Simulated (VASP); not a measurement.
The system is MgO.

```
Mg O
1.0
     0.00000    2.07958    2.07958
     2.07958    0.00000    2.07958
     2.07958    2.07958    0.00000
Mg O
1 1
Direct
  0.00000 0.00000 0.00000
  0.50000 0.50000 0.50000
```

Base run:

| Property | Result |
| --- | --- |
| Program | VASP 6.6.1 |
| Functional | LDA |
| Potentials or basis | VASP PAW LDA potentials, release 64 (Mg_sv, O) |
| Cutoff | 600 eV |
| k mesh | 10 × 10 × 10 |
| Occupations | gaussian, width 0.02 eV |
| Spin | no spin polarisation |

Its results: band gap on the k mesh 5.06 eV, direct; pressure 0.4 GPa.

**Question.** The run is repeated on the same cell with these changes: potentials or basis from VASP PAW LDA potentials, release 64 (Mg_sv, O) to VASP PAW LDA potentials, release 64 (Mg, O); cutoff from 600 eV to 520 eV; further incar settings from ALGO = Normal; EDIFF = 1e-06; NBANDS = 15 to ALGO = Normal; EDIFF = 1e-06; NBANDS = 11; valence electrons from 16 to 8. What comes out?

**Answer.** Band gap on the k mesh 5.04 eV, direct; pressure -1.7 GPa.

Caveats: the cutoff is under 1.25 times the usual one of these potentials, so pressure, stress and relaxed cells hold a basis-set (Pulay) error (some runs).


Follow-up:

A setting needs another look in one of the VASP runs behind these results (MgO, LDA, 10×10×10 mesh, Mg_sv). ENCUT = 600 eV leaves little margin over the default cutoff (ENMAX) of the Mg_sv potential. An incomplete basis shows most in the stress, where it acts as a false pressure (Pulay stress), and so also in a relaxed cell. The usual choice for stresses is about 1.3 times the largest ENMAX.

So the calculation was run again with this line in the INCAR, and nothing else changed:

```
ENCUT = 650
```

|  | first run | second run |
| --- | --- | --- |
| pressure (GPa) | 0.39 | 0.01 |
| gap on the k mesh (eV) | 5.06 | 5.06 |

With the change the pressure falls by 0.38 GPa. As far as this setting goes, the second run's values are the better ones. The other settings and the input cell are as before, and weren't tested.

Both runs used VASP 6.6.1, the later one in a build with local bug fixes that don't change this comparison. The second took 9.6 s on one core of an Intel Xeon Platinum 8375C, on a shared host.

Launch command of the runs: `mpirun -np 1 vasp_std > vasp.out`
